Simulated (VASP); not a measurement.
## SnO (Romarchite): electric field gradients with PBEsol

The system is SnO (Romarchite).

```xyz
4
Lattice="3.7986 0.0000 0.0000 0.0000 3.7986 0.0000 0.0000 0.0000 4.8408" Properties=species:S:1:pos:R:3 pbc="T T T"
Sn    1.8993    0.0000    1.1468
Sn    0.0000    1.8993    3.6940
O     0.0000    0.0000    0.0000
O     1.8993    1.8993    0.0000
```

```yaml
Program: VASP 6.6.1
Task: electric field gradients
Functional: PBEsol
Potentials_or_basis: VASP PAW PBE potentials, recommended
Cutoff: 300 eV
k_mesh: 6 × 6 × 5
Occupations: fermi-dirac, width 0.02 eV
Spin: no spin polarisation
Potential_folders: Sn Sn_d, O O
```

The pressure is -21.1 GPa, the largest force is 0.263 eV/Å and the band gap on the k mesh is 0.03 eV, indirect (least direct gap 1.91 eV).

Forces on the atoms (eV/Å):
```
Sn   0.000  0.000  0.263
Sn   0.000  0.000 -0.263
O    0.000  0.000  0.000
O    0.000  0.000  0.000
```

Stress tensor (GPa, compression positive):
```
-21.05   0.00   0.00
  0.00 -21.05   0.00
  0.00   0.00 -21.16
```

Levels at points of the mesh, in eV from the valence-band top:
```
           k point  band 16  band 17  band 18  band 19  band 20  band 21  band 22  band 23  band 24
(0.00, 0.00, 0.00)    -6.44    -3.62    -3.32    -3.32     0.00     1.98     4.25     4.73     4.73
(0.50, 0.00, 0.00)    -5.16    -5.00    -5.00    -2.74    -2.74     3.17     3.17     5.95     5.95
(0.50, 0.50, 0.00)    -5.30    -2.63    -2.63    -1.88    -1.88     0.03     0.03     4.38     4.38
```

Electric field gradients, principal values (V/Å²):
```
atom     Vxx     Vyy       Vzz
1 Sn  81.137  81.137  -162.275
2 Sn  81.137  81.137  -162.275
 3 O  -0.571  -0.571     1.143
 4 O  -0.571  -0.571     1.143
```

Run time: 14 s on 1 thread of AMD EPYC 9R45 96-Core Processor (Zen 5), with other jobs on the host, peak memory 0.12 GiB.

Caveat: so large a pressure means that the cell lies far from this level's equilibrium, or that cutoff or potentials fall short; the PAW data sets were made with another functional, which shifts forces and pressure a little; spin-orbit coupling is left out, which moves the levels of the heavy elements; an odd mesh through Γ misses points on the zone boundary, where band edges often lie. A hybrid or GW would open this gap; PBEsol tends to underestimate it.

A second look at the settings:

There is a fault in the input of the VASP run above. ENCUT = 300 eV lies below the default cutoff (ENMAX) of the O potential. An incomplete basis shows most in the stress, where it acts as a false pressure (Pulay stress), and so also in a relaxed cell. The usual choice for stresses is about 1.3 times the largest ENMAX.

So the calculation was run again with this line in the INCAR, and nothing else changed:

```
ENCUT = 520
```

|  | first run | second run |
| --- | --- | --- |
| pressure (GPa) | -21.09 | 0.80 |
| largest force on an atom (eV/Å) | 0.263 | 0.295 |

With the change the pressure rises by 21.89 GPa and the largest force rises by 0.032 eV/Å. As far as this setting goes, the second run's values are the better ones. The other settings and the input cell are as before, and weren't tested. The first pressure is no guide to how far the cell lies from equilibrium.

Both runs used VASP 6.6.1, the later one in a build with local bug fixes that don't change this comparison. The second took 27 s on one core of an Intel Xeon 6975P-C, on a shared host.

The run was launched with:

```sh
cat potpaw_PBE.64/Sn_d/POTCAR potpaw_PBE.64/O/POTCAR > POTCAR
mpirun -np 1 vasp_std > vasp.out
```
